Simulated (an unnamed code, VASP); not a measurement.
# Cross-check of W2N between VASP and the unnamed code, part 3 of 3

Wanted: the spread between two codes on one cell, functional and k mesh. The cell is taken from a series of runs on this material, whose earlier steps may have relaxed, scaled, displaced or heated it; both programs get it as it stands.

VASP 6.6.1 and the unnamed code.

So far: The structure; the unnamed code: zone-centre phonons, PBEsol; VASP: zone-centre phonons, PBEsol.

### 3. VASP: zone-centre phonons, PBEsol (continued)

Level of this step: PBEsol, no spin polarisation; plane waves and PAW (N, W) (VASP).

Numbers of over 12 decimals in the logs are rounded to 6 here.

From OUTCAR (step 3):

```text
ion  position               nearest neighbor table
   1  0.500  0.523  0.336-   4 2.11   3 2.14   3 2.14   6 2.15   6 2.15   5 2.17
   2  0.000  0.977  0.337-   6 2.11   5 2.14   5 2.14   4 2.15   4 2.15   3 2.17
   3  0.000  0.334  0.382-   1 2.14   1 2.14   2 2.17   4 2.76   4 2.76   4 2.78   4 2.78   5 3.14
                             5 3.14   6 3.27
   4  0.500  0.830  0.387-   1 2.11   2 2.15   2 2.15   3 2.76   3 2.76   3 2.78   3 2.78   5 3.27
                             6 3.38   6 3.38
   5  0.500  0.166  0.291-   2 2.14   2 2.14   1 2.17   6 2.76   6 2.76   6 2.78   6 2.78   3 3.14
                             3 3.14   4 3.27
   6  0.000  0.670  0.286-   2 2.11   1 2.15   1 2.15   5 2.76   5 2.76   5 2.78   5 2.78   3 3.27
                             4 3.38   4 3.38

  LATTYP: Found a simple orthorhombic cell.
 ALAT       =     2.7565822388
 B/A-ratio  =     1.7399469714
 C/A-ratio  =    10.7902316005

 Subroutine GETGRP returns: Found  4 space group operations
 (whereof  2 operations were pure point group operations)

The static configuration has the point symmetry C_1h.
 The point group associated with its full space group is C_2h.

 Found     40 irreducible k-points:

   k-points           NKPTS =     40   k-points in BZ     NKDIM =     40   number of bands    NBANDS=     23

   dimension x,y,z NGX =    24 NGY =   40 NGZ =  240
   dimension x,y,z NGXF=    48 NGYF=   80 NGZF=  480

   ENCUT  =  600.0 eV  44.10 Ry    6.64 a.u.   5.51  9.58 59.41*2*pi/ulx,y,z

   NELECT =      34.0000    total number of electrons

 k-points in reciprocal lattice and weights: Automatic mesh
   0.00000000  0.00000000  0.00000000       0.009
   0.07142857  0.00000000  0.00000000       0.018
   0.14285714  0.00000000  0.00000000       0.018
   0.21428571  0.00000000  0.00000000       0.018
   0.28571429  0.00000000  0.00000000       0.018
   0.35714286  0.00000000  0.00000000       0.018
   0.42857143  0.00000000  0.00000000       0.018
   0.50000000  0.00000000  0.00000000       0.009
   0.00000000  0.12500000  0.00000000       0.018
[...]
0.42857143  0.50000000  0.00000000       0.018
   0.50000000  0.50000000  0.00000000       0.009

 dipolmoment           0.000000      0.000000      0.000000 electrons x Angstroem

 average (electrostatic) potential at core
       1 -73.4790       2 -73.4790       3 -48.7109       4 -48.6041       5 -48.7109
       6 -48.6041

[...]
0.00000      1.59987     11.35028         0.000000      0.007079      0.017911
      1.37829      3.98133     11.49636         0.000000     -0.003067      0.042808
      1.37829      0.79828      8.64972         0.000000     -0.007079     -0.017911
      0.00000      3.21313      8.50364         0.000000      0.003067     -0.042808
 -----------------------------------------------------------------------------------
    total drift:                                0.000000      0.000004     -0.000003

 Eigenvectors and eigenvalues of the dynamical matrix
 ----------------------------------------------------

   1 f  =   18.297995 THz   114.969694 2PiTHz  610.355420 cm-1    75.674393 meV
             X         Y         Z           dx          dy          dz
      1.378291  2.507020  9.990332    -0.000000   -0.496344    0.484938
      0.000000  4.687441 10.009668    -0.000000    0.496344   -0.484938
      0.000000  1.599874 11.350281     0.000000    0.016647   -0.109860
      1.378291  3.981334 11.496364    -0.000000   -0.012537    0.077294
      1.378291  0.798279  8.649719    -0.000000   -0.016647    0.109860
      0.000000  3.213127  8.503636    -0.000000    0.012537   -0.077294

   2 f  =   17.648039 THz   110.885900 2PiTHz  588.675220 cm-1    72.986392 meV
             X         Y         Z           dx          dy          dz
      1.378291  2.507020  9.990332    -0.000000   -0.002291   -0.682891
      0.000000  4.687441 10.009668    -0.000000   -0.002291   -0.682891
      0.000000  1.599874 11.350281     0.000000   -0.025360    0.107945
      1.378291  3.981334 11.496364    -0.000000    0.025973    0.143821
      1.378291  0.798279  8.649719    -0.000000   -0.025360    0.107945
      0.000000  3.213127  8.503636    -0.000000    0.025973    0.143821

   3 f  =   16.151406 THz   101.482276 2PiTHz  538.752907 cm-1    66.796817 meV
             X         Y         Z           dx          dy          dz
      1.378291  2.507020  9.990332    -0.000000   -0.474760   -0.512038
      0.000000  4.687441 10.009668    -0.000000    0.474760    0.512038
      0.000000  1.599874 11.350281     0.000000   -0.016908   -0.073308
      1.378291  3.981334 11.496364    -0.000000    0.042783    0.070212
      1.378291  0.798279  8.649719    -0.000000    0.016908    0.073308
      0.000000  3.213127  8.503636     0.000000   -0.042783   -0.070212

   4 f  =   12.396237 THz    77.887855 2PiTHz  413.493964 cm-1    51.266695 meV
             X         Y         Z           dx          dy          dz
      1.378291  2.507020  9.990332    -0.705939    0.000000   -0.000000
      0.000000  4.687441 10.009668     0.705939   -0.000000   -0.000000
      0.000000  1.599874 11.350281     0.032622    0.000000   -0.000000
      1.378291  3.981334 11.496364    -0.024207    0.000000   -0.000000
      1.378291  0.798279  8.649719    -0.032622   -0.000000   -0.000000
      0.000000  3.213127  8.503636     0.024207   -0.000000   -0.000000

   5 f  =   11.249998 THz    70.685822 2PiTHz  375.259540 cm-1    46.526232 meV
             X         Y         Z           dx          dy          dz
      1.378291  2.507020  9.990332     0.000000    0.678958   -0.000158
      0.000000  4.687441 10.009668     0.000000    0.678958   -0.000158
      0.000000  1.599874 11.350281    -0.000000   -0.167357    0.074126
      1.378291  3.981334 11.496364    -0.000000   -0.020337   -0.071408
      1.378291  0.798279  8.649719    -0.000000   -0.167357    0.074126
      0.000000  3.213127  8.503636    -0.000000   -0.020337   -0.071408

   6 f  =   10.700620 THz    67.233979 2PiTHz  356.934266 cm-1    44.254189 meV
             X         Y         Z           dx          dy          dz
      1.378291  2.507020  9.990332     0.693815   -0.000000   -0.000000
      0.000000  4.687441 10.009668     0.693815   -0.000000    0.000000
      0.000000  1.599874 11.350281    -0.108432   -0.000000    0.000000
      1.378291  3.981334 11.496364    -0.082844    0.000000   -0.000000
      1.378291  0.798279  8.649719    -0.108432    0.000000   -0.000000
      0.000000  3.213127  8.503636    -0.082844    0.000000    0.000000

   7 f  =    6.003512 THz    37.721176 2PiTHz  200.255594 cm-1    24.828518 meV
             X         Y         Z           dx          dy          dz
      1.378291  2.507020  9.990332     0.000000   -0.084692    0.032887
      0.000000  4.687441 10.009668     0.000000   -0.084692    0.032887
      0.000000  1.599874 11.350281    -0.000000   -0.476664   -0.105655
      1.378291  3.981334 11.496364     0.000000    0.499799    0.059794
      1.378291  0.798279  8.649719     0.000000   -0.476664   -0.105655
      0.000000  3.213127  8.503636    -0.000000    0.499799    0.059794

   8 f  =    5.708529 THz    35.867749 2PiTHz  190.416047 cm-1    23.608570 meV
             X         Y         Z           dx          dy          dz
      1.378291  2.507020  9.990332     0.000000    0.051614    0.038388
      0.000000  4.687441 10.009668    -0.000000   -0.051614   -0.038388
      0.000000  1.599874 11.350281     0.000000   -0.462748    0.070223
      1.378291  3.981334 11.496364     0.000000    0.389839    0.353300
      1.378291  0.798279  8.649719     0.000000    0.462748   -0.070223
      0.000000  3.213127  8.503636    -0.000000   -0.389839   -0.353300

   9 f  =    4.875317 THz    30.632522 2PiTHz  162.623079 cm-1    20.162683 meV
             X         Y         Z           dx          dy          dz
      1.378291  2.507020  9.990332    -0.000000   -0.024496    0.013636
      0.000000  4.687441 10.009668     0.000000    0.024496   -0.013636
      0.000000  1.599874 11.350281     0.000000   -0.301519   -0.278719
      1.378291  3.981334 11.496364    -0.000000    0.186975   -0.543743
      1.378291  0.798279  8.649719    -0.000000    0.301519    0.278719
      0.000000  3.213127  8.503636     0.000000   -0.186975    0.543743

  10 f  =    4.698171 THz    29.519478 2PiTHz  156.714108 cm-1    19.430064 meV
             X         Y         Z           dx          dy          dz
      1.378291  2.507020  9.990332    -0.000000    0.115967    0.014967
      0.000000  4.687441 10.009668     0.000000    0.115967    0.014967
      0.000000  1.599874 11.350281    -0.000000    0.057380   -0.500032
      1.378291  3.981334 11.496364     0.000000   -0.089071    0.474415
      1.378291  0.798279  8.649719     0.000000    0.057380   -0.500032
      0.000000  3.213127  8.503636    -0.000000   -0.089071    0.474415

  11 f  =    4.214114 THz    26.478058 2PiTHz  140.567704 cm-1    17.428166 meV
             X         Y         Z           dx          dy          dz
      1.378291  2.507020  9.990332     0.017762   -0.000000   -0.000000
      0.000000  4.687441 10.009668     0.017762    0.000000   -0.000000
      0.000000  1.599874 11.350281     0.497398   -0.000000    0.000000
      1.378291  3.981334 11.496364    -0.502275   -0.000000   -0.000000
      1.378291  0.798279  8.649719     0.497398    0.000000   -0.000000
      0.000000  3.213127  8.503636    -0.502275   -0.000000    0.000000

  12 f  =    4.021999 THz    25.270964 2PiTHz  134.159443 cm-1    16.633643 meV
             X         Y         Z           dx          dy          dz
      1.378291  2.507020  9.990332     0.039943    0.000000    0.000000
      0.000000  4.687441 10.009668    -0.039943   -0.000000    0.000000
      0.000000  1.599874 11.350281     0.480733    0.000000   -0.000000
      1.378291  3.981334 11.496364    -0.517011    0.000000    0.000000
      1.378291  0.798279  8.649719    -0.480733   -0.000000    0.000000
      0.000000  3.213127  8.503636     0.517011   -0.000000   -0.000000

  13 f  =    2.926467 THz    18.387531 2PiTHz   97.616416 cm-1    12.102888 meV
             X         Y         Z           dx          dy          dz
      1.378291  2.507020  9.990332    -0.000000   -0.125158    0.009063
      0.000000  4.687441 10.009668     0.000000    0.125158   -0.009063
      0.000000  1.599874 11.350281    -0.000000   -0.345214    0.477248
      1.378291  3.981334 11.496364    -0.000000   -0.333298   -0.161949
      1.378291  0.798279  8.649719     0.000000    0.345214   -0.477248
      0.000000  3.213127  8.503636     0.000000    0.333298    0.161949
    [... 43 further lines ...]
      1.378291  0.798279  8.649719    -0.000000    0.014150   -0.470806
      0.000000  3.213127  8.503636    -0.000000   -0.014521   -0.495551

 ELASTIC MODULI CONTR FROM IONIC RELAXATION (kBar)
 Direction    XX          YY          ZZ          XY          YZ          ZX
 --------------------------------------------------------------------------------
 XX        -301.4172   -287.8269   -374.0025      0.0000     80.0281      0.0000
 YY        -287.8269   -433.2447   -409.8417      0.0000    -69.9807     -0.0000
 ZZ        -374.0025   -409.8417   -599.9409      0.0000    -16.3955      0.0000
 XY           0.0000      0.0000      0.0000    -12.8960     -0.0000     21.1582
 YZ          80.0281    -69.9807    -16.3955     -0.0000   -212.0430     -0.0000
 ZX           0.0000     -0.0000      0.0000     21.1582     -0.0000   -155.3037
 --------------------------------------------------------------------------------

 vacuum level on the upper side and lower side of the slab         2.640         2.640
```

This run has no spin polarisation, so a moment on W, if there is one, isn't seen. Energies printed during the response cycles are not total energies of the cell. The PAW data sets were made with PBE, which is usual practice but a small mismatch for other functionals. The data set W keeps the semicore shell frozen, which is cheaper and a little less accurate.

### 4. Side by side

Known differences besides the potentials themselves: the unnamed code cuts the interaction across the vacuum, VASP repeats the sheet with a dipole correction (LDIPOL); the data sets hold 66 valence electrons in the unnamed code (on its default PAW (the set named soft_2) files) and 34 in VASP; the cutoff is 420 eV in the unnamed code and 600 eV in VASP; the unnamed code makes its cores anew for this functional, VASP keeps those of its PBE data sets. Total energies have different zeros and are not compared.

Both answers:

| quantity | unnamed code | VASP | difference |
| --- | --- | --- | --- |
| frequency 1 of the sorted lists (cm⁻¹) | 0.0 | -37.6 | +37.6 |

That frequency is where the two lists differ most. Here are all the zone-centre modes by rising frequency (cm⁻¹; imaginary ones negative). Three are rigid translations and should lie at zero:

| program | modes |
| --- | --- |
| unnamed code | 0.0, 0.0, 0.0, 84.7, 92.9, 96.8, 136.6, 142.0, 153.5, 161.0, 194.3, 204.9, 341.2, 360.3, 399.3, 521.6, 594.9, 616.7 |
| VASP | -37.6, -0.1, -0.1, 85.8, 95.7, 97.6, 134.2, 140.6, 156.7, 162.6, 190.4, 200.3, 356.9, 375.3, 413.5, 538.8, 588.7, 610.4 |

Not compared: the zone-centre modes one by one (VASP has an acoustic mode far from zero). Where the cell holds vacuum, a pressure given here is an average over it and none of the material.

### 5. Results

```json
{
 "difference in frequency 1 of the sorted lists (zone-centre phonons, PBEsol)": "38 cm⁻¹"
}
```

**Reading.** The difference in frequency 1 of the sorted lists is 38 cm⁻¹ (zone-centre phonons, PBEsol). The data sets hold unlike numbers of valence electrons (66 in the unnamed code and 34 in VASP), so part of the differences may come from the potentials. What causes the difference of the zone-centre phonons, PBEsol pair stays open here. How closely two codes agree says nothing of how well the functional describes the real material.

### A fault in the set-up: the dipole correction in a response run

The input of VASP's phonon run of W2N at PBEsol combines linear response (IBRION = 8) with the dipole correction (LDIPOL). VASP doesn't warn of that, but in this version the combination can spoil the modes that move atoms along the normal. The modes show it: a free slab can be moved in any direction at no cost, so three of them must be zero, yet only two lie within 10 cm⁻¹ of zero.

The rerun leaves the dipole correction out. Changes to INCAR:

```diff
-LDIPOL = .TRUE.
-IDIPOL = 3
-DIPOL = 0.5 0.5 0.336
-LVHAR = .TRUE.
-KPAR = 2
+KPAR = 16
```

KPAR shares the k points among the ranks. Before and after:

| run | LDIPOL |
| --- | --- |
| first run | on |
| rerun | off |
| finite displacements | on |

The modes in cm⁻¹, with imaginary ones negative and each column sorted, so that a row need not be the same vibration throughout:

| no. | first run | rerun | finite displacements | unnamed code, unchanged |
| --- | --- | --- | --- | --- |
| 1 | -37.6 | -0.4 | -0.1 | 0.0 |
| 2 | -0.1 | -0.1 | 0.0 | 0.0 |
| 3 | -0.1 | -0.1 | 0.0 | 0.0 |
| 4 | 85.8 | 85.8 | 85.7 | 84.7 |
| 5 | 95.7 | 95.7 | 95.8 | 92.9 |
| 6 | 97.6 | 97.6 | 97.6 | 96.8 |
| 7 | 134.2 | 134.2 | 134.2 | 136.6 |
| 8 | 140.6 | 140.6 | 140.6 | 142.0 |
| 9 | 156.7 | 156.8 | 156.7 | 153.5 |
| 10 | 162.6 | 162.6 | 162.3 | 161.0 |
| 11 | 190.4 | 190.4 | 190.3 | 194.3 |
| 12 | 200.3 | 200.6 | 200.7 | 204.9 |
| 13 | 356.9 | 356.9 | 356.8 | 341.2 |
| 14 | 375.3 | 375.3 | 375.2 | 360.3 |
| 15 | 413.5 | 413.5 | 413.4 | 399.3 |
| 16 | 538.8 | 538.7 | 538.5 | 521.6 |
| 17 | 588.7 | 610.3 | 610.0 | 594.9 |
| 18 | 610.4 | 635.7 | 636.2 | 616.7 |

Finite displacements (IBRION = 6) are an independent check, and do work with the dipole correction. Row by row, the rerun and that check differ by at most 0.6 cm⁻¹. Differences are taken before rounding. The first run was on 2 MPI ranks of Intel Xeon Platinum 8375C at 2.90GHz (Ice Lake), shared host. The new runs used another build of VASP 6.6.1, on 16 MPI ranks of AMD EPYC (Zen 4) in a virtual machine, shared host.

Row by row, the first run and the rerun differ most at no. 1 (-37.6 against -0.4 cm⁻¹), no. 17 (588.7 against 610.3 cm⁻¹) and no. 18 (610.4 against 635.7 cm⁻¹). Row by row, the rerun and the unnamed code differ most at no. 13 (356.9 against 341.2 cm⁻¹), no. 16 (538.7 against 521.6 cm⁻¹) and no. 18 (635.7 against 616.7 cm⁻¹). These values supersede the first ones. Other numbers and conclusions above still rest on the first settings, and may be off too.

[Lines on the potential files, build, host, timing and source positions are cut from VASP's logs without a mark.]

[Logs are printed without paths, hosts, clocks, repeated set-up lines and the standing remarks that a program may print on its own settings, such as how far it seeks lower states.]

[Hosts, paths, dates, database ids (printed as entryN), source tags and the programs' standing remarks are cut or masked in the printed files.]

[VASP runs that did not converge can be left out without a line of their own.]
